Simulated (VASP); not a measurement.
# CdTe: GW quasiparticle gap, part 4 of 4

Wanted: how far GW moves the Kohn-Sham levels of CdTe. The cell is of the zinc-blende type, one of the forms listed for this formula, which need not be the common one. The start is a cell from a database of measured crystal structures.

VASP 6.6.1, plane waves and PAW; the level of theory is named at each step.

So far, quasiparticle gap on the mesh (eV): step 4 (evGW0, evGW0 on PBE) 1.63; step 5 (QPGW0, QPGW0 on PBE) 1.71. Also gap on the k-mesh (eV): step 3 (empty bands, functional PBE) 0.751; step 6 (orbitals for another starting point) 0.751.

### 7. Another starting point

This step: HSE06; plane waves and PAW (Cd_GW, Te_GW) (VASP 6.6.1).

To see how much the result owes to its start, the ground state is made again with HSE06. EDIFF is tight for accurate orbitals, and a narrow smearing avoids fractional occupations.

Input file INCAR:

```
SYSTEM = CdTe
PREC = Accurate
ENCUT = 300
EDIFF = 1E-08
NELM = 100
ISMEAR = 0
SIGMA = 0.01
LREAL = .FALSE.
ALGO = Normal
LHFCALC = .TRUE.
AEXX = 0.25
GGA = PE
HFSCREEN = 0.2
LASPH = .TRUE.
NBANDS = 15
PRECFOCK = Fast
LORBIT = 11
LWAVE = .TRUE.
LCHARG = .FALSE.
KPAR = 8
```

Input file POSCAR:

```
CdTe
1.0
    0.0000000000      3.2400000000      3.2400000000
    3.2400000000      0.0000000000      3.2400000000
    3.2400000000      3.2400000000      0.0000000000
Cd Te
1 1
Direct
    0.0000000000      0.0000000000      0.0000000000
    0.2500000000      0.2500000000      0.2500000000
```

Input file KPOINTS:

```
Automatic mesh
0
Gamma
4 4 4
0 0 0
```

The projector-augmented-wave data sets are Cd_GW and Te_GW (PBE family, release 64).

The run starts from files that an earlier step left in the folder.

Command:

```
$ mpirun -np 8 vasp_std
```

What it wrote:

```text
[banner, memory and clock lines left out]
running    8 mpi-ranks, on    1 nodes
 distrk:  each k-point on    1 cores,    8 groups
 distr:  one band on    1 cores,    1 groups

 POSCAR found type information on POSCAR CdTe
 POSCAR found :  2 types and       2 ions
 [... a notice as in an earlier step ...]

 LDA part: xc-table for (Slater+PW92), standard interpolation
 found WAVECAR, reading the header
 POSCAR, INCAR and KPOINTS ok, starting setup
 FFT: planning ... GRIDC
 FFT: planning ... GRID_SOFT
 FFT: planning ... GRID
 reading WAVECAR
 the WAVECAR file was read successfully
 initial charge from wavefunction
 entering main loop
       N       E                     dE             d eps       ncg     rms          rms(c)
DAV:   1    -0.588816966009E+01   -0.58882E+01   -0.36862E-01   336   0.665E+00    0.107E+00
DAV:   2    -0.589184176895E+01   -0.36721E-02   -0.32102E-02   379   0.206E+00    0.359E-01
DAV:   3    -0.589082488113E+01    0.10169E-02   -0.23417E-03   363   0.555E-01    0.148E-01
DAV:   4    -0.589055649901E+01    0.26838E-03   -0.33282E-04   343   0.170E-01    0.794E-02
DAV:   5    -0.589049758429E+01    0.58915E-04   -0.80634E-05   339   0.690E-02    0.472E-02
DAV:   6    -0.589048389525E+01    0.13689E-04   -0.16705E-05   335   0.363E-02    0.295E-02
DAV:   7    -0.589047991970E+01    0.39756E-05   -0.28160E-06   310   0.171E-02    0.190E-02
DAV:   8    -0.589047894262E+01    0.97708E-06   -0.93460E-07   289   0.998E-03    0.121E-02
DAV:   9    -0.589047907134E+01   -0.12871E-06   -0.38432E-07   289   0.601E-03    0.771E-03
DAV:  10    -0.589047936059E+01   -0.28925E-06   -0.16044E-07   282   0.375E-03    0.488E-03
DAV:  11    -0.589047950945E+01   -0.14886E-06   -0.65805E-08   297   0.235E-03    0.310E-03
DAV:  12    -0.589047962448E+01   -0.11503E-06   -0.25928E-08   282   0.143E-03    0.197E-03
DAV:  13    -0.589047969412E+01   -0.69640E-07   -0.10466E-08   234   0.930E-04    0.125E-03
DAV:  14    -0.589047973625E+01   -0.42130E-07   -0.56547E-09   225   0.711E-04    0.796E-04
DAV:  15    -0.589047975834E+01   -0.22087E-07   -0.38061E-09   211   0.626E-04    0.507E-04
DAV:  16    -0.589047976974E+01   -0.11397E-07   -0.23614E-09   204   0.531E-04    0.326E-04
DAV:  17    -0.589047977607E+01   -0.63346E-08   -0.14974E-09   183   0.444E-04
   1 F= -.58904798E+01 E0= -.58904798E+01  d E =-.235559E-56
 writing wavefunctions
```

Elapsed: 1.7 min, on 8 MPI ranks of AMD EPYC 7R43, shared host; peak memory 1.8 GiB; 13 min of CPU time.

OUTCAR, selected parts (step 7):

```text
   k-points           NKPTS =      8   k-points in BZ     NKDIM =     64   number of bands    NBANDS=     15

   NELECT =      18.0000    total number of electrons

  exchange ACFDT corr.  =         0.00000000  see jH, gK, PRB 81, 115126

 E-fermi :   2.9460

 k-point     1 :       0.0000    0.0000    0.0000
  band No.  band energies     occupation
    ...
      5      -6.5266      2.00000
      6      -6.5266      2.00000
      7       2.8355      2.00000
      8       2.8355      2.00000
      9       2.8355      2.00000
     10       4.4738      0.00000
     11       8.3133      0.00000
     12       8.3133      0.00000
     13       8.3133      0.00000
     14      11.3267      0.00000
    ...

 POSITION                                       TOTAL-FORCE (eV/Angst)
 -----------------------------------------------------------------------------------
      0.00000      0.00000      0.00000        -0.000000     -0.000000     -0.000000
      1.62000      1.62000      1.62000         0.000000      0.000000      0.000000
 -----------------------------------------------------------------------------------
    total drift:                                0.000001      0.000001      0.000002

  FREE ENERGIE OF THE ION-ELECTRON SYSTEM (eV)
  ---------------------------------------------------
  free  energy   TOTEN  =        -5.8904797761 eV

  energy  without entropy=       -5.8904797761  energy(sigma->0) =       -5.89047978

[... 7 parts as in an earlier step ...]

[... 9 further parts left out ...]
```

The k-mesh is coarse for exact exchange; levels may shift by about 0.1 eV on a finer one. The PAW data sets were made with PBE, which is usual practice but a small mismatch for other functionals.

Numbers from this step:

```
free energy (TOTEN)            : -5.890 eV
Fermi energy                   : 2.946 eV
gap on the k-mesh              : 1.638 eV
least direct gap on the k-mesh : 1.638 eV
```

### 8. Empty bands, functional HSE06

The next step needs empty bands that the ground-state run didn't converge, so the Hamiltonian is diagonalised exactly for NBANDS bands, in a single step. LOPTICS writes the k-derivatives of the orbitals (WAVEDER), which give the long-wavelength limit of the screening.

Input file INCAR:

```
SYSTEM = CdTe
PREC = Accurate
ENCUT = 300
ISMEAR = 0
SIGMA = 0.01
LREAL = .FALSE.
LHFCALC = .TRUE.
AEXX = 0.25
GGA = PE
HFSCREEN = 0.2
LASPH = .TRUE.
NBANDS = 440
PRECFOCK = Fast
ALGO = Exact
NELM = 1
LWAVE = .TRUE.
LCHARG = .FALSE.
LOPTICS = .TRUE.
NEDOS = 1000
CSHIFT = 0.1
```

POSCAR is that of step 7.

KPOINTS is that of step 7.

The run starts from files that an earlier step left in the folder.

Command:

```
$ mpirun -np 8 vasp_std
```

What it wrote:

```text
[... set-up lines as in an earlier step ...]
 entering main loop
       N       E                     dE             d eps       ncg     rms          rms(c)
DIA:   1    -0.589047978484E+01   -0.58905E+01    0.00000E+00     0   0.000E+00
   1 F= -.58904798E+01 E0= -.58904798E+01  d E =-.540818E-81
 writing wavefunctions
 optical routines
 imaginary and real dielectric function
 recalculating local potential from charge density
 direction            1
 direction            2
 direction            3
```

Elapsed: 5.9 min, on 8 MPI ranks; peak memory 1.8 GiB.

OUTCAR, selected parts (step 8):

```text
 POSITION                                       TOTAL-FORCE (eV/Angst)
 -----------------------------------------------------------------------------------
      0.00000      0.00000      0.00000         0.000000      0.000000      0.000000
      1.62000      1.62000      1.62000        -0.000000     -0.000000     -0.000000
 -----------------------------------------------------------------------------------
    total drift:                               -0.000000      0.000003      0.000001

  FREE ENERGIE OF THE ION-ELECTRON SYSTEM (eV)
  ---------------------------------------------------
  free  energy   TOTEN  =        -5.8904797848 eV

  energy  without entropy=       -5.8904797848  energy(sigma->0) =       -5.89047978

[... 2 parts as in an earlier step ...]

[... 1 further part left out ...]
[key lines of the parts left out:]
E-fermi :   2.9693
```

### 9. G0W0

This step: G0W0 on HSE06; plane waves and PAW (Cd_GW, Te_GW) (VASP 6.6.1).

G0W0 keeps orbitals and screening fixed and shifts each of the lowest NBANDSGW levels once.

Input file INCAR:

```
SYSTEM = CdTe
PREC = Accurate
ENCUT = 300
ISMEAR = 0
SIGMA = 0.01
LREAL = .FALSE.
LHFCALC = .TRUE.
AEXX = 0.25
GGA = PE
HFSCREEN = 0.2
LASPH = .TRUE.
NBANDS = 440
PRECFOCK = Fast
ALGO = EVGW0
NELMGW = 1
ENCUTGW = 200
NOMEGA = 48
NBANDSGW = 24
LWAVE = .FALSE.
LCHARG = .FALSE.
```

POSCAR is that of step 8.

KPOINTS is that of step 8.

The WAVECAR or CHGCAR of an earlier step is read.

Command:

```
$ mpirun -np 8 vasp_std
```

What it wrote:

```text
[banner, memory and clock lines left out]
running    8 mpi-ranks, on    1 nodes
 distrk:  each k-point on    8 cores,    1 groups
 distr:  one band on    1 cores,    8 groups

 POSCAR found type information on POSCAR CdTe
 POSCAR found :  2 types and       2 ions
 [... a notice as in an earlier step ...]

 [... a notice as in an earlier step ...]

 LDA part: xc-table for (Slater+PW92), standard interpolation
 found WAVECAR, reading the header
 POSCAR, INCAR and KPOINTS ok, starting setup
 FFT: planning ... GRIDC
 FFT: planning ... GRID_SOFT
 FFT: planning ... GRID
 reading WAVECAR
 the WAVECAR file was read successfully
 initial charge from wavefunction
 available memory per node:     75.89 GB, setting MAXMEM to     77710

 The Fermi energy was updated, please check that it is located mid-gap
 values below the HOMO (VB) or above the LUMO (CB) will cause erroneous energies
 E-fermi :   3.6547

 calculate exact exchange contribution
 the WAVEDER file was read successfully
energies w=
    0.000    0.000    0.496    0.000    0.989    0.000    1.479    0.000
    1.963    0.000    2.439    0.000    2.908    0.000    3.369    0.000
    3.820    0.000    4.263    0.000    4.699    0.000    5.127    0.000
    5.549    0.000    5.966    0.000    6.380    0.000    6.791    0.000
    7.202    0.000    7.615    0.000    8.030    0.000    8.451    0.000
    8.879    0.000    9.317    0.000    9.768    0.000   10.234    0.000
   10.719    0.000   11.226    0.000   11.762    0.000   12.330    0.000
   12.938    0.000   13.593    0.000   14.304    0.000   15.083    0.000
   15.945    0.000   16.908    0.000   17.996    0.000   19.240    0.000
   20.682    0.000   22.378    0.000   24.409    0.000   26.890    0.000
   29.994    0.000   33.992    0.000   39.337    0.000   46.838    0.000
   58.110    0.000   76.889    0.000  114.254    0.000  224.039    0.000
 responsefunction array rank=     448
 LDA part: xc-table for (Slater+PW92), standard interpolation

 min. memory requirement per mpi rank    316.4 MB, per node   2531.5 MB

 allocating   6 responsefunctions rank=   448
 shmem allocating  48 responsefunctions rank=   448
 response function shared by NCSHMEM nodes    1
 Doing            6  frequencies on each core in blocks of           48
NQ=   1    0.0000    0.0000    0.0000,
|.........|.........|.........|.........|.........|.........|.........|.........
 performed        665000 updates of chi_q(r,r)
 total number of BLAS operations        899.30 Gflops
NQ=   2    0.2500    0.0000    0.0000,
|.........|.........|.........|.........|.........|.........|.........|.........
 performed       1921000 updates of chi_q(r,r)
 total number of BLAS operations       2828.22 Gflops
NQ=   3    0.5000    0.0000    0.0000,
|.........|.........|.........|.........|.........|.........|.........|.........
 performed       3008000 updates of chi_q(r,r)
 total number of BLAS operations       4467.48 Gflops
NQ=   4    0.2500    0.2500    0.0000,
|.........|.........|.........|.........|.........|.........|.........|.........
 performed       4264000 updates of chi_q(r,r)
 total number of BLAS operations       6335.24 Gflops
NQ=   5    0.5000    0.2500    0.0000,
|.........|.........|.........|.........|.........|.........|.........|.........
 performed       5985000 updates of chi_q(r,r)
 total number of BLAS operations       8965.23 Gflops
NQ=   6   -0.2500    0.2500    0.0000,
|.........|.........|.........|.........|.........|.........|.........|.........
 performed       7537000 updates of chi_q(r,r)
 total number of BLAS operations      11315.42 Gflops
NQ=   7    0.5000    0.5000    0.0000,
|.........|.........|.........|.........|.........|.........|.........|.........
 performed       8498000 updates of chi_q(r,r)
 total number of BLAS operations      12831.24 Gflops
NQ=   8   -0.2500    0.5000    0.2500,
|.........|.........|.........|.........|.........|.........|.........|.........
 performed       9712000 updates of chi_q(r,r)
 total number of BLAS operations      14746.76 Gflops
 resolving degeneracies of screened two electron integrals

 calculate QP shifts <psi_nk| G(iteration)W_0 |psi_nk>: iteration 1
 entering main loop
```

Run time: 4.3 min. Hardware: 8 MPI ranks; peak memory 3.6 GiB; 34 min of CPU time.

Parts of OUTCAR (step 9):

```text
   NELECT =      18.0000    total number of electrons

 E-fermi :   3.6547

 QP shifts <psi_nk| G(iteration)W_0 |psi_nk>: iteration 1
 for sc-GW calculations column KS-energies equals QP-energies in previous step
 and V_xc(KS)=  KS-energies - (<T + V_ion + V_H > + <T+V_H+V_ion>^1  + <V_x>^1)
 k-point   1 :       0.0000    0.0000    0.0000
  band No.  KS-energies  QP-energies   sigma(KS)   V_xc(KS)     V^pw_x(r,r')   Z            occupation Imag(sigma)
    ...
      6      -6.5266      -7.2586     -18.5381     -17.5284     -23.2886       0.7250       2.0000       0.2240
      7       2.8355       2.4051     -12.3495     -11.7988     -13.3737       0.7817       2.0000      -0.0424
      8       2.8355       2.4051     -12.3495     -11.7988     -13.3737       0.7817       2.0000      -0.0424
      9       2.8355       2.4051     -12.3495     -11.7988     -13.3737       0.7817       2.0000      -0.0424
     10       4.4738       4.3444      -9.2581      -9.0941      -5.3797       0.7890       0.0000      -0.0822
     11       8.3133       8.1877      -8.5895      -8.4287      -4.5314       0.7813       0.0000      -0.0925
     12       8.3133       8.1877      -8.5895      -8.4287      -4.5314       0.7813       0.0000      -0.0925
     13       8.3133       8.1877      -8.5895      -8.4287      -4.5314       0.7813       0.0000      -0.0925
    ...

 k-point   2 :       0.2500    0.0000    0.0000
  band No.  KS-energies  QP-energies   sigma(KS)   V_xc(KS)     V^pw_x(r,r')   Z            occupation Imag(sigma)
    ...
      6      -6.5269      -7.2563     -18.5364     -17.5293     -23.2914       0.7243       2.0000       0.2246
      7      -0.0174      -0.4298     -11.5025     -10.9541     -13.0486       0.7521       2.0000      -0.0077
      8       2.3805       1.9440     -12.1082     -11.5475     -13.2137       0.7786       2.0000      -0.0409
      9       2.3805       1.9440     -12.1082     -11.5475     -13.2137       0.7786       2.0000      -0.0409
     10       5.6782       5.5492      -9.2029      -9.0385      -5.2840       0.7845       0.0000      -0.0906
     11       8.8958       8.7572      -8.6075      -8.4283      -4.4300       0.7732       0.0000      -0.0989
     12       8.8958       8.7572      -8.6075      -8.4283      -4.4300       0.7732       0.0000      -0.0989
     13       9.0923       8.8737      -8.6023      -8.3178      -4.3422       0.7686       0.0000      -0.1219
    ...

[... 8 parts as in an earlier step ...]

[... 8 further parts left out ...]
```

This step gave:

```yaml
quasiparticle_gap_on_the_mesh: 1.939 eV
smallest_direct_quasiparticle_gap_on_the_mesh: 1.939 eV
gap_of_the_starting_orbitals_on_the_mesh: 1.638 eV
```

GW takes the gap from 1.638 to 1.939 eV. That is +463 meV against the one-shot pass on PBE. Spin-orbit coupling is left out. The value holds for 440 bands, ENCUTGW = 200 eV and this mesh, and isn't shown to be converged in them.

### 10. Summary

This step: GW series: evGW0 on PBE, QPGW0 on PBE, G0W0 on HSE06; plane waves and PAW (VASP 6.6.1).

No new run; the numbers come from the runs before.

Cost is wall time times ranks on a shared host, with the step that makes the empty bands. GW runs:

| level | bands | ENCUTGW (eV) | NOMEGA | k mesh | starting gap (eV) | quasiparticle gap (eV) | direct gap (eV) | cost (core minutes) |
| --- | --- | --- | --- | --- | --- | --- | --- | --- |
| evGW0 on PBE | 440 | 200 | 48 | 4x4x4 | 0.751 | 1.629 | 1.629 | 174.6 |
| QPGW0 on PBE | 440 | 200 | 48 | 4x4x4 | 0.751 | 1.713 | 1.713 | 382.6 |
| G0W0 on HSE06 | 440 | 200 | 48 | 4x4x4 | 1.638 | 1.939 | 1.939 | 80.83 |

### 11. Summary of results

```json
{"evGW0 on PBE, 440 bands, ENCUTGW 200 eV, NOMEGA 48, mesh 4×4×4": "0.751 → 1.630 eV", "QPGW0 on PBE, 440 bands, ENCUTGW 200 eV, NOMEGA 48, mesh 4×4×4": "0.751 → 1.713 eV", "G0W0 on HSE06, 440 bands, ENCUTGW 200 eV, NOMEGA 48, mesh 4×4×4": "1.638 → 1.939 eV"}
```

What this shows: evGW0 gives a quasiparticle gap of 1.630 eV on the mesh, 0.88 eV over the PBE gap on the same mesh. On mesh and path the starting valence top lies at Γ and the conduction bottom at Γ, so the starting gap is direct. Both points lie on the GW mesh. Over the final values of the levels run here the gap spans 1.63 to 1.94 eV. In evGW0 the first pass, which is the one-shot result, gives 1.476 eV and pass 4 gives 1.629 eV; the last pass changed the gap by +5 meV, so the loop is converged. In QPGW0 the first pass gives 1.468 eV and pass 4 gives 1.713 eV; the last pass changed the gap by +27 meV, so more passes would move it further. One-shot gaps: 1.476 eV from PBE and 1.939 eV from HSE06. The starting gaps span 0.89 eV and the one-shot gaps 0.46 eV. Bands, response cutoff and mesh weren't tested for convergence. The orbitals give an independent-particle dielectric component as large as 28 on this mesh, so the screening is unlikely to be converged. In Cd_GW the d shell is in the valence without all the semicore s and p states of the same shell; those stay frozen in the core, and how far that moves the GW gap wasn't tested here. Spin-orbit coupling is left out; with Cd and Te in the cell it can split or shift band edges, by an amount that depends on which atoms form them and isn't tested here. Not tabulated here, as repeats of values shown or as unfit to read for their mesh, reference level or band range: eps2 curves (empty bands); eps1 curves and static values (empty bands); gaps (empty bands).

### Correction: the frequency grid was too coarse

The frequency grid of the run of step 9 drew no warning, which doesn't mean that it is fine enough. NOMEGA = 48 has to cover frequencies up to 224 eV, and near 10 eV its points are 0.47 eV apart. A coarse grid also brings a wide broadening, because the default CSHIFT goes as OMEGAMAX/NOMEGA, and that shifts the quasiparticle levels.

The cure is more frequencies, with the end of the grid's dense part (OMEGAMAX) set by hand. CSHIFT is fixed as well, or the broadening would change with every grid. After a fresh ground state and empty bands, the GW step runs with these changes:

```diff
-NOMEGA = 48
+NOMEGA = 3072
+MAXMEM = 1400
+OMEGAMAX = 30
+CSHIFT = 0.2
```

MAXMEM only caps each rank's memory. Started by `mpirun -np 11 vasp_std`, it gives these band edges in OUTCAR:

```text
 k-point   1 :       0.0000    0.0000    0.0000
  band No.  KS-energies  QP-energies   sigma(KS)   V_xc(KS)     V^pw_x(r,r')   Z            occupation Imag(sigma)
    ...
      9       2.8355       2.4314     -12.3202     -11.7988     -13.3737       0.7751       2.0000       0.0127
     10       4.4738       4.3581      -9.2396      -9.0941      -5.3797       0.7952       0.0000      -0.0613
```

All runs of the test:

| run | NOMEGA | OMEGAMAX (eV) | CSHIFT (eV) | spacing near 10 eV (eV) | gap (eV) | wall time |
| --- | --- | --- | --- | --- | --- | --- |
| first run | 48 | default | default | 0.47 | 1.939 | 4.3 min |
| the same again | 48 | default | default | 0.47 | 1.939 | 2.3 min |
| test | 768 | 30 | 0.4 | 0.07 | 1.935 | 7 min |
| test | 768 | 30 | 0.2 | 0.07 | 1.902 | 7.8 min |
| test | 1536 | 30 | 0.2 | 0.04 | 1.926 | 14 min |
| rerun | 3072 | 30 | 0.2 | 0.02 | 1.927 | 33 min |

Doubling the grid from 1536 to 3072 points moves the gap by 1 meV. Halving the broadening from 0.4 to 0.2 eV moves it by 33 meV. The rerun is thus converged in the frequency integration to about 0.03 eV. The first run was on 8 MPI ranks of AMD EPYC 7R43 (Zen 3), shared host. The new runs used another build of VASP 6.6.1, on 11 MPI ranks of AMD EPYC (Zen 3) in a virtual machine, shared host.

Each of these GW runs was repeated in this way:

| run | first gap (eV) | rerun (eV) | change (eV) | NOMEGA | last doubling (eV) | wall time, on various hosts |
| --- | --- | --- | --- | --- | --- | --- |
| evGW0 on PBE | 1.630 | 1.632 | +0.002 | 48 → 1536 (with CSHIFT = 0.4) | +0.009 | 22 min (8 ranks) → 64 min (22 ranks) |
| QPGW0 on PBE | 1.713 | 1.649 | -0.064 | 48 → 768 | +0.024 | 48 min (8 ranks) → 39 min (8 ranks) |
| G0W0 on HSE06 (step 9) | 1.939 | 1.927 | -0.013 | 48 → 3072 | +0.001 | 4.3 min (8 ranks) → 33 min (11 ranks) |

The gaps move by -0.064 to +0.002 eV. The reruns' values replace the first ones, but for the doubts below. Anything else that rests on VASP's first quasiparticle levels still carries the first grid's error. The reruns keep the bands, response cutoff and k mesh of the first, so they say nothing about convergence in those.

- EvGW0 on PBE. Iterated levels are sensitive to grid and broadening: over the finer runs of its series the gap ranges from 1.59 to 1.72 eV, so the rerun's is at least that uncertain.
- QPGW0 on PBE. Iterated levels are sensitive to grid and broadening: over the finer runs of its series the gap ranges from 1.63 to 1.71 eV, so the rerun's is at least that uncertain. The last of its 4 passes still moves the gap by 0.03 eV, so it hasn't reached self-consistency.

[Lines on the potential files, build, host, timing and source positions are cut from VASP's logs without a mark.]

[Logs are printed without paths, hosts, clocks, repeated set-up lines and the standing remarks that a program may print on its own settings, such as how far it seeks lower states.]

[Hosts, paths, dates, database ids (printed as entryN), source tags and the programs' standing remarks are cut or masked in the printed files.]

[Pressures printed for these runs are not shown converged in the cutoff: they can be off by several GPa and have the wrong sign.]

[In band tables of VASP the shares of atoms and orbitals are scaled to a sum of 1 inside the atoms' spheres.]
